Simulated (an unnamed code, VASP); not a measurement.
# What PBE and G₀W₀+BSE@LDA cost for BaTe

The system is a crystal of composition BaTe. A run at the G₀W₀+BSE@LDA level (2 atoms, 4×4×4 k mesh) needed 4.1 min in VASP, with 1 MPI rank on an Intel Xeon 6975P-C (Granite Rapids).

Cell: 2 atoms, space group Pm-3m, edges of 4.262 Å, angles of 90°, 38.72 Å³ per atom. Single points, run with VASP 6.6.1. Settings: no spin polarisation.

| Method | Basis | k mesh | Gap (eV) | Lowest direct exciton (eV) | Pressure (GPa) | Wall time | Hardware | Notes |
| --- | --- | --- | --- | --- | --- | --- | --- | --- |
| PBE | PAW (Ba_sv, Te), 520 eV | 6×6×6 | 0.78 | – | 0.1 | 13 s | 1 MPI rank, Intel Xeon Platinum 8488C (Sapphire Rapids) |  |
| r²SCAN | PAW (Ba_sv, Te), 520 eV | 6×6×6 | 1.13 | – | 0.0 | 72 s | 1 MPI rank, AMD EPYC 7R43 (Zen 3) |  |
| HSE06 | PAW (Ba_sv, Te), 520 eV | 4×4×4 | 1.48 | – | −0.4 | 3.1 min | 1 MPI rank, Intel Xeon Platinum 8488C (Sapphire Rapids) | PRECFOCK = Fast; also fields on a grid |
| PBE0 | PAW (Ba_sv, Te), 520 eV | 4×4×4 | 2.14 | – | −0.5 | 11 min | 1 MPI rank, Intel Xeon Platinum 8488C (Sapphire Rapids) | PRECFOCK = Fast; also bands on a path |
| G₀W₀@HSE06 | PAW (Ba_sv_GW, Te_GW), 500 eV | 4×4×4 | 2.03 | – | – | 78 min | 1 MPI rank, Intel Xeon Platinum 8259CL (Cascade Lake) | 331 bands; screening to 150 eV; PRECFOCK = Fast |
| G₀W₀@PBE | PAW (Ba_sv_GW, Te_GW), 450 eV | 6×6×6 | 1.62 | – | – | 54 min | 1 MPI rank, AMD EPYC 7R43 (Zen 3) | 133 bands; screening to 80 eV; PRECFOCK = Fast |
| evGW₀@PBE | PAW (Ba_sv_GW, Te_GW), 500 eV | 4×4×4 | 1.84 | – | – | 27 min | 1 MPI rank, Intel Xeon Platinum 8375C (Ice Lake) | 110 bands; screening to 100 eV; 4 iterations; PRECFOCK = Fast |
| G₀W₀+BSE@LDA | PAW (Ba_sv_GW, Te_GW), 450 eV | 4×4×4 | 1.57 | 1.54 | – | 4.1 min | 1 MPI rank, Intel Xeon 6975P-C (Granite Rapids) | 183 bands; screening to 100 eV; BSE over 4 filled and 4 empty bands; PRECFOCK = Fast in GW |

No ratio to PBE is drawn for the higher levels, since the runs differ in hardware or settings. The gap is 0.35 eV wider with r²SCAN than with PBE. The 2.03 eV of G₀W₀@HSE06 is a quasiparticle gap; its starting point has 1.55 eV. The exciton of G₀W₀+BSE@LDA is to be compared with that run's direct quasiparticle gap of 1.76 eV. The times of r²SCAN, HSE06 and PBE0 include a first step with PBE, which took 11 s, 9.2 s and 6.0 s. Of the 4.1 min for G₀W₀+BSE@LDA, the GW step itself took 2.5 min and the BSE step took 14 s. A busy host probably lengthened the run of G₀W₀+BSE@LDA.

Another cell: 2 atoms, space group Pm-3m, edges of 4.245 Å, angles of 90°, 38.24 Å³ per atom. Single points, run with the unnamed code. Settings: no spin polarisation.

| Method | Basis | k mesh | Gap (eV) | Pressure (GPa) | Hardware | Notes |
| --- | --- | --- | --- | --- | --- | --- |
| PBE | PAW, 420 eV | 6×6×6 | 0.86 | 0.0 | 2 threads, Arm Neoverse V1 | also forces, stress and bands on a path |
| r²SCAN | PAW, 500 eV | 4×4×4 | 1.19 | 0.1 | 4 threads, Arm Neoverse V2 | also forces, stress and fields on a grid |
| HSE06 | PAW, 420 eV | 4×4×4 | 1.51 | −0.3 | 4 threads, Arm Neoverse V2 | also forces, stress and fields on a grid |
| G₀W₀@PBE | PAW, 420 eV | 4×4×4 | 1.70 | – | 1 × NVIDIA H100 + 2 threads, AMD EPYC 7R13 (Zen 3) | 813 empty bands; screening to 260 eV; contour deformation |

No ratio to PBE is drawn for r²SCAN, HSE06 or G₀W₀@PBE, since the runs differ in hardware and settings. The 1.70 eV of G₀W₀@PBE is a quasiparticle gap; its starting point has 0.84 eV.

Another cell: 2 atoms, space group Pm-3m, edges of 4.205 Å, angles of 90°, 37.17 Å³ per atom. Single points, computed with VASP 6.6.1. Settings: no spin polarisation.

| Method | Basis | k mesh | Gap (eV) | Pressure (GPa) | Correlation energy (eV/atom) | Wall time | Hardware | Notes |
| --- | --- | --- | --- | --- | --- | --- | --- | --- |
| LDA | PAW (Ba_sv, Te), 500 eV | 4×4×4 | 0.54 | −1.5 | – | 8.3 s | 1 MPI rank, AMD EPYC 7R43 (Zen 3) | also fields on a grid |
| RPA@PBE | PAW (Ba_sv_GW, Te_GW), 400 eV | 3×3×3 | – | – | −11.103 | 21 min | 1 MPI rank, Intel Xeon Platinum 8259CL (Cascade Lake) | response to 250 eV, extrapolated; PRECFOCK = Fast |

No cost ratio is given, since the runs differ in hardware and settings. Of the 21 min for RPA@PBE, the RPA step itself took 19 min.

Starting cell: 2 atoms, space group Pm-3m, edges of 4.262 Å, angles of 90°, 38.72 Å³ per atom. Relaxations of cell and atoms, computed with the unnamed code. Settings: a 6×6×6 k mesh; no spin polarisation.

| Method | Basis | Relaxed volume (Å³/atom) | Gap (eV) | Hardware |
| --- | --- | --- | --- | --- |
| PBE | PAW, 420 eV | 38.24 | 0.86 | 1 thread, Arm Neoverse V2 |
| r²SCAN | PAW, 500 eV | 38.19 | 1.19 | 1 thread, virtual AMD Turin (Zen 5) |

Each step of the G₀W₀+BSE@LDA run was launched with `mpirun -np 1 vasp_std > vasp.out`.

Each time is the wall time of a single run on a shared host, where other jobs can slow it. The unnamed code was a development build of December 2026. Gaps are read on the k mesh, which can miss the band edges. The results hold for the settings shown, and need not be converged.

A closer look at the VASP input:

There is a warning in the output of some of the VASP runs behind these results:

```
Automatic setting of frequency mesh for GW failed. Frequency mesh
properly not suitable for determining QP energies. Consider
increasing number of kpoints.
```

The frequency grid is too coarse. The warning speaks of k-points, but it appears when OMEGAMAX/NOMEGA is more than about half the Kohn–Sham gap, and a denser frequency grid ends it on the same k mesh.

The runs in the next table were repeated with the change shown and all else as before, and then once more to test whether that is enough. The warning no longer appears. No other runs are compared here.

| run | change | quantity | first run | second run | third run |
| --- | --- | --- | --- | --- | --- |
| BaTe, PBE, 4×4×4 mesh | NOMEGA 48 → 96, OMEGAMAX default → 30, then NOMEGA 192 | quasiparticle gap (eV) | 1.84 | 1.80 | 1.76 |
| BaTe, PBE, 6×6×6 mesh | NOMEGA 50 → 96, OMEGAMAX default → 30, then NOMEGA 192 | quasiparticle gap (eV) | 1.62 | 1.59 | 1.57 |

The first change moves the values by up to 0.04 eV, and the next by up to 0.04 eV, which is a guide to the uncertainty that this setting still leaves. The k mesh, the bands and the response cutoff are unchanged, so this says nothing about their convergence.

All runs used VASP 6.6.1, the later ones in a build with local bug fixes that don't change this comparison. The second runs took 15 min to 26 min each on one core of an Intel Xeon, on a shared host.

One of the unnamed-code runs was launched with `dft run input.yaml --threads 2 --pin off --max-ram 2764MiB --backend cpu --events-out ev --progress --plain --runs-dir out`.
